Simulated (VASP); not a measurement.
# CdO (Monteponite) (Fm-3m) in VASP: notebook

Aim: see how the results for CdO (Monteponite) move with the level of theory and the settings. Levels: PBEsol, LDA. Tasks: single point.

All numbers are computed with VASP 6.6.1; they aren't measurements. Logs are shortened: lines on timing, memory, paths and dates and some standing lists are left out, and cuts for length are marked.

## (1) The structure

Symmetry: Fm-3m, No. 225, cubic system. The conventional cell has a = 4.699 Å, b = 4.699 Å, c = 4.699 Å, α = 90.00°, β = 90.00°, γ = 90.00°. Around Cd (site symmetry m-3m) lie 6 O at 2.35 Å. O (site symmetry m-3m) has 6 Cd at 2.35 Å as nearest neighbours.

## (2) Single point, PBEsol

File INCAR:

```
SYSTEM = CdO
ALGO     = Normal         ! electronic algorithm
EDIFF    = 1E-6           ! SCF threshold, eV
ENCUT    = 520            ! plane-wave cutoff, eV
GGA      = PS             ! functional
ISIF     = 2              ! what is computed and relaxed
ISMEAR   = -1             ! smearing method
KPAR     = 4            
LASPH    = .TRUE.         ! aspherical terms in the spheres
LCHARG   = .FALSE.        ! write CHGCAR
LREAL    = .FALSE.        ! projectors in reciprocal space
LWAVE    = .FALSE.        ! write WAVECAR
NBANDS   = 16             ! bands
NELM     = 60             ! most SCF steps
PREC     = Accurate       ! precision mode
SIGMA    = 0.05           ! smearing width, eV
```

File KPOINTS:

```
k-points
0
G
  11 11 11
  0 0 0
```

File POSCAR:

```
CdO
1.0
    0.0000000000      2.3495000000      2.3495000000
    2.3495000000      0.0000000000      2.3495000000
    2.3495000000      2.3495000000      0.0000000000
Cd O
1 1
Direct
    0.0000000000      0.0000000000      0.0000000000
    0.5000000000      0.5000000000      0.5000000000
```

Potentials or basis: VASP PAW PBE potentials, release 64 (Cd, O).

Started as:

```
> cat potpaw_PBE.64/Cd/POTCAR potpaw_PBE.64/O/POTCAR > POTCAR
> mpirun -np 4 vasp_std > vasp.out
```

OUTCAR:

```text
SYSTEM = CdO
   EDIFF = 1E-6
   ENCUT = 520
   GGA = PS
   ISIF = 2
   ISMEAR = -1
   LASPH = .TRUE.
   LREAL = .FALSE.
   NELM = 60
   PREC = Accurate

 ion  position               nearest neighbor table
   1  0.000  0.000  0.000-   2 2.35   2 2.35   2 2.35   2 2.35   2 2.35   2 2.35
   2  0.500  0.500  0.500-   1 2.35   1 2.35   1 2.35   1 2.35   1 2.35   1 2.35

  LATTYP: Found a face centered cubic cell.
 ALAT       =     4.6990000000

  Lattice vectors:

 A1 = (   0.0000000000,   2.3495000000,   2.3495000000)
 A2 = (   2.3495000000,   0.0000000000,   2.3495000000)
 A3 = (   2.3495000000,   2.3495000000,   0.0000000000)

Analysis of symmetry for initial positions (statically):
=====================================================================
 Subroutine PRICEL returns:
 Original cell was already a primitive cell.

 Routine SETGRP: Setting up the symmetry group for a
 face centered cubic supercell.

 Subroutine GETGRP returns: Found 48 space group operations
 (whereof 48 operations were pure point group operations)
 out of a pool of 48 trial point group operations.

The static configuration has the point symmetry O_h .

Analysis of symmetry for dynamics (positions and initial velocities):
=====================================================================
 Subroutine PRICEL returns:
 Original cell was already a primitive cell.

 Routine SETGRP: Setting up the symmetry group for a
 face centered cubic supercell.

 Subroutine GETGRP returns: Found 48 space group operations
 (whereof 48 operations were pure point group operations)
 out of a pool of 48 trial point group operations.

The dynamic configuration has the point symmetry O_h .

 Subroutine INISYM returns: Found 48 space group operations
 (whereof 48 operations are pure point group operations),
 and found     1 'primitive' translations

----------------------------------------------------------------------------------------

                                     Primitive cell

  volume of cell :      25.9392

  direct lattice vectors                    reciprocal lattice vectors
     0.000000000  2.349500000  2.349500000    -0.212811236  0.212811236  0.212811236
     2.349500000  0.000000000  2.349500000     0.212811236 -0.212811236  0.212811236
     2.349500000  2.349500000  0.000000000     0.212811236  0.212811236 -0.212811236

  length of vectors
     3.322694765  3.322694765  3.322694765     0.368599874  0.368599874  0.368599874

  position of ions in fractional coordinates (direct lattice)
     0.000000000  0.000000000  0.000000000
     0.500000000  0.500000000  0.500000000

  ion indices of the primitive-cell ions
   primitive index   ion index
                 1           1
                 2           2

----------------------------------------------------------------------------------------

 KPOINTS: k-points

Automatic generation of k-mesh.
 Grid dimensions read from file:
 generate k-points for:   11   11   11

 Generating k-lattice:

  Cartesian coordinates                     Fractional coordinates (reciprocal lattice)
    -0.019346476  0.019346476  0.019346476     0.090909091  0.000000000  0.000000000
     0.019346476 -0.019346476  0.019346476     0.000000000  0.090909091  0.000000000
     0.019346476  0.019346476 -0.019346476     0.000000000  0.000000000  0.090909091

  Length of vectors
     0.033509079  0.033509079  0.033509079

  Shift w.r.t. Gamma in fractional coordinates (k-lattice)
     0.000000000  0.000000000  0.000000000

 Subroutine IBZKPT returns following result:
 ===========================================

 Found     56 irreducible k-points:

 Following reciprocal coordinates:
            Coordinates               Weight
  0.000000  0.000000  0.000000      1.000000
  0.090909  0.000000  0.000000      8.000000
  0.181818  0.000000  0.000000      8.000000
  0.272727  0.000000  0.000000      8.000000
  0.363636  0.000000  0.000000      8.000000
  0.454545  0.000000  0.000000      8.000000
[... 16 lines left out ...]
 -0.272727  0.181818  0.000000     24.000000
 -0.181818  0.181818  0.000000     12.000000
 [... further k-points ...]
   k-points           NKPTS =     56   k-points in BZ     NKDIM =     56   number of bands    NBANDS=     16
   number of dos      NEDOS =    301   number of ions     NIONS =      2
   total plane-waves  NPLWV =  21952
   dimension x,y,z NGX =    28 NGY =   28 NGZ =   28
   dimension x,y,z NGXF=    56 NGYF=   56 NGZF=   56
   ions per type =               1   1
   NGX,Y,Z   is equivalent  to a cutoff of  14.01, 14.01, 14.01 a.u.
   NGXF,Y,Z  is equivalent  to a cutoff of  28.02, 28.02, 28.02 a.u.
 SYSTEM =  CdO
   PREC   = accura    normal or accurate (medium, high low for compatibility)
   ISTART =      0    job   : 0-new  1-cont  2-samecut
   ICHARG =      2    charge: 1-file 2-atom 10-const
   ISPIN  =      1    spin polarized calculation?
   LNONCOLLINEAR =      F non collinear calculations
   LSORBIT =      F    spin-orbit coupling
   LASPH  =      T    aspherical Exc in radial PAW
   ENCUT  =  520.0 eV  38.22 Ry    6.18 a.u.   6.18  6.18  6.18*2*pi/ulx,y,z
   NELM   =     60;   NELMIN=  2; NELMDL= -5     # of ELM steps
   EDIFF  = 0.1E-05   stopping-criterion for ELM
   LREAL  =      F    real-space projection
   EDIFFG = 0.1E-04   stopping-criterion for IOM
   NSW    =      0    number of steps for IOM
   IBRION =     -1    ionic relax: 0-MD 1-quasi-New 2-CG
   NFREE  =      0    steps in history (QN), initial steepest desc. (CG)
   ISIF   =      2    stress and relaxation
   ISYM   =      2    0-nonsym 1-usesym 2-fastsym
   POTIM  = 0.5000    time-step for ionic-motion
   TEBEG  =    0.0;   TEEND  =   0.0 temperature during run
   PSTRESS=    0.0 pullay stress
   NELECT =      18.0000    total number of electrons
   NUPDOWN=      -1.0000    fix difference up-down
   EMIN   =  10.00;   EMAX   =-10.00  energy-range for DOS
   EFERMI =   0.00;   METHOD = LEGACY
   ISMEAR =    -1;   SIGMA  =   0.05  broadening in eV -4-tet -1-fermi 0-gaus
   EFERMI_NEDOS =   21; number of points for ismear=-14 and -15
   IALGO  =     38    algorithm
   IMIX   =      4    mixing-type and parameters
     AMIX     =   0.40;   BMIX     =  1.00
     AMIX_MAG =   1.60;   BMIX_MAG =  1.00
  volume/ion in A,a.u.               =      12.97        87.52
  Fermi-wavevector in a.u.,A,eV,Ry     =   1.449373  2.738918 28.581522  2.100683
  Thomas-Fermi vector in A             =   2.567107
   LORBIT       =      0    0 simple, 1 ext, 2 COOP (PROOUT), +10 PAW based schemes
   GGA     = PS    functional components
   LHFCALC =     F    Hartree Fock is set to
   AEXX    =    0.0000 exact exchange contribution
   IVDW    =     0    specifies the selected vdW correction
   LEPSILON=     F    determine dielectric tensor
   LRPA    =     F    only Hartree local field effects (RPA)
 non-spin polarized calculation
  energy-cutoff  :      520.00
  volume of cell :       25.94
 maximum number of plane-waves:       725
 NGX is ok and might be reduce to    28
   NGX = 13   NGY = 13   NGZ = 13

 number of electron      18.0000002 magnetization

 Free energy of the ion-electron system (eV)
  ---------------------------------------------------
  ext. energy  EPLUGINS =         0.00000000
  ---------------------------------------------------
  free energy    TOTEN  =        -8.50402595 eV

  energy without entropy =       -8.50353937  energy(sigma->0) =       -8.50378266

 E-fermi :   2.0556     XC(G=0): -11.9634

 val. band max:        1.8591781073   @ k =   0.4545   0.0000   0.0000
 cond. band min:       2.2843348918   @ k =   0.0909   0.0000   0.0000
 fundamental gap:      0.4251567844
 Fermi energy:         2.0555956983

 k-point     1 :       0.0000    0.0000    0.0000
  band No.  band energies     occupation
      1     -15.4407      2.00000
      2      -4.7759      2.00000
      3      -4.7759      2.00000
      4      -4.7759      2.00000
      5      -4.4710      2.00000
      6      -4.4710      2.00000
[... 8 lines left out ...]
     15      19.9471      0.00000
     16      19.9471      0.00000

 k-point     2 :       0.0909    0.0000    0.0000
  band No.  band energies     occupation
      1     -15.3815      2.00000
      2      -4.8109      2.00000
      3      -4.7603      2.00000
      4      -4.7603      2.00000
      5      -4.5310      2.00000
      6      -4.5310      2.00000
[... 8 lines left out ...]
     15      20.1701      0.00000
     16      20.1701      0.00000

 k-point     3 :       0.1818    0.0000    0.0000
  band No.  band energies     occupation
      1     -15.2188      2.00000
      2      -4.9414      2.00000
      3      -4.8441      2.00000
      4      -4.8441      2.00000
      5      -4.5492      2.00000
      6      -4.5492      2.00000
[... 8 lines left out ...]
     15      20.6942      0.00000
     16      20.6942      0.00000

 k-point     4 :       0.2727    0.0000    0.0000
  band No.  band energies     occupation
      1     -14.9943      2.00000
      2      -5.2031      2.00000
      3      -5.0657      2.00000
      4      -5.0657      2.00000
      5      -4.4306      2.00000
      6      -4.4306      2.00000
[... 8 lines left out ...]
     15      21.4950      0.00000
     16      21.4950      0.00000

 k-point     5 :       0.3636    0.0000    0.0000
  band No.  band energies     occupation
      1     -14.7747      2.00000
      2      -5.5315      2.00000
      3      -5.2649      2.00000
      4      -5.2649      2.00000
      5      -4.3014      2.00000
      6      -4.3014      2.00000
[... 8 lines left out ...]
     15      22.5254      0.00000
     16      22.5254      0.00000

 k-point     6 :       0.4545    0.0000    0.0000
  band No.  band energies     occupation
      1     -14.6371      2.00000
      2      -5.7595      2.00000
      3      -5.3772      2.00000
      4      -5.3772      2.00000
      5      -4.2211      2.00000
      6      -4.2211      2.00000
[... 8 lines left out ...]
     15      23.1342      0.00000
     16      23.5521      0.00000

 k-point     7 :       0.0909    0.0909    0.0000
  band No.  band energies     occupation
      1     -15.3637      2.00000
      2      -4.8146      2.00000
      3      -4.7456      2.00000
      4      -4.7456      2.00000
      5      -4.6623      2.00000
      6      -4.4497      2.00000
[... 8 lines left out ...]
     15      20.1610      0.00000
     16      21.7827      0.00000

 k-point     8 :       0.1818    0.0909    0.0000
  band No.  band energies     occupation
      1     -15.2411      2.00000
      2      -4.9060      2.00000
      3      -4.8718      2.00000
      4      -4.7439      2.00000
      5      -4.6640      2.00000
      6      -4.4470      2.00000
[... 8 lines left out ...]
     15      20.5799      0.00000
     16      22.5004      0.00000

 k-point     9 :       0.2727    0.0909    0.0000
  band No.  band energies     occupation
      1     -15.0452      2.00000
      2      -5.1603      2.00000
      3      -5.0155      2.00000
      4      -4.8862      2.00000
      5      -4.5493      2.00000
      6      -4.3738      2.00000
[... 8 lines left out ...]
     15      20.8265      0.00000
     16      22.9243      0.00000
[... 172 lines left out ...]
 k-point    19 :       0.3636    0.1818    0.0000
  band No.  band energies     occupation
      1     -14.8643      2.00000
      2      -5.2710      2.00000
      3      -5.0964      2.00000
      4      -4.8303      2.00000
      5      -4.4636      2.00000
      6      -4.2288      2.00000
[... 8 lines left out ...]
     15      23.4285      0.00000
     16      24.7596      0.00000

 k-point    20 :       0.4545    0.1818    0.0000
  band No.  band energies     occupation
      1     -14.7158      2.00000
      2      -5.3723      2.00000
      3      -5.1776      2.00000
      4      -5.0283      2.00000
      5      -4.3535      2.00000
      6      -4.1733      2.00000
[... 8 lines left out ...]
     15      23.4827      0.00000
     16      24.4207      0.00000

 k-point    21 :      -0.4545    0.1818    0.0000
  band No.  band energies     occupation
      1     -14.6398      2.00000
      2      -5.4912      2.00000
      3      -5.1811      2.00000
      4      -5.1508      2.00000
      5      -4.2492      2.00000
      6      -4.1984      2.00000
[... 8 lines left out ...]
     15      22.9665      0.00000
     16      23.2107      0.00000

 k-point    22 :      -0.3636    0.1818    0.0000
  band No.  band energies     occupation
      1     -14.6651      2.00000
      2      -5.5154      2.00000
      3      -5.2492      2.00000
      4      -5.0783      2.00000
      5      -4.2960      2.00000
      6      -4.1818      2.00000
[... 8 lines left out ...]
     15      21.7779      0.00000
     16      22.2888      0.00000

 k-point    23 :      -0.2727    0.1818    0.0000
  band No.  band energies     occupation
      1     -14.7828      2.00000
      2      -5.4049      2.00000
      3      -5.2218      2.00000
      4      -5.0170      2.00000
      5      -4.4301      2.00000
      6      -4.1770      2.00000
[... 8 lines left out ...]
     15      21.6318      0.00000
     16      22.0990      0.00000

 k-point    24 :      -0.1818    0.1818    0.0000
  band No.  band energies     occupation
      1     -14.9504      2.00000
      2      -5.2051      2.00000
      3      -5.1128      2.00000
      4      -4.9758      2.00000
      5      -4.5513      2.00000
      6      -4.2498      2.00000
[... 8 lines left out ...]
     15      20.7293      0.00000
     16      22.5695      0.00000

 [... further k-points ...]
[... 5 lines left out ...]
  --------------------------------------------------------------------------------------
  -------------------------------------------------------------------------------------
  Total        0.1194584      0.1194584      0.1194584      0.0000000      0.0000000     -0.0000000
  in kB        7.3785481      7.3785481      7.3785481      0.0000000      0.0000000     -0.0000000
  external PRESSURE =       7.3785481 kB  Pullay stress =       0.0000000 kB

 VOLUME and BASIS-vectors are now :
 -----------------------------------------------------------------------------
  energy-cutoff  :      520.00
  volume of cell :       25.94
      direct lattice vectors                 reciprocal lattice vectors
     0.000000000  2.349500000  2.349500000    -0.212811236  0.212811236  0.212811236
     2.349500000  0.000000000  2.349500000     0.212811236 -0.212811236  0.212811236
     2.349500000  2.349500000  0.000000000     0.212811236  0.212811236 -0.212811236

 POSITION                                       TOTAL-FORCE (eV/Angst)
 -----------------------------------------------------------------------------------
      0.00000      0.00000      0.00000         0.000000      0.000000     -0.000000
      2.34950      2.34950      2.34950         0.000000      0.000000      0.000000
 -----------------------------------------------------------------------------------
    total drift:                                0.000000      0.000000      0.000000

  FREE ENERGIE OF THE ION-ELECTRON SYSTEM (eV)
  ---------------------------------------------------
  free  energy   TOTEN  =        -8.5040259484 eV

  energy  without entropy=       -8.5035393721  energy(sigma->0) =       -8.50378266
```

It took 8.3 s on 4 MPI ranks of Intel Xeon Platinum 8488C (Sapphire Rapids), shared host; peak memory 0.16 GiB.

What came out:

```
Free energy            : -8.5040 eV
Pressure               : 0.7 GPa
Band gap on the k mesh : none (metal or under the smearing width)
```

Caveat: the PAW data sets were made with another functional, which shifts forces and pressure a little; this crystal is a semiconductor, whose small gap the functional closes, so the metal is an error of the method.

[end of part 1 of 2]

The «fundamental gap» in VASP's log is the distance between the sampled levels on either side of the Fermi energy, which even a metal has on a finite mesh.
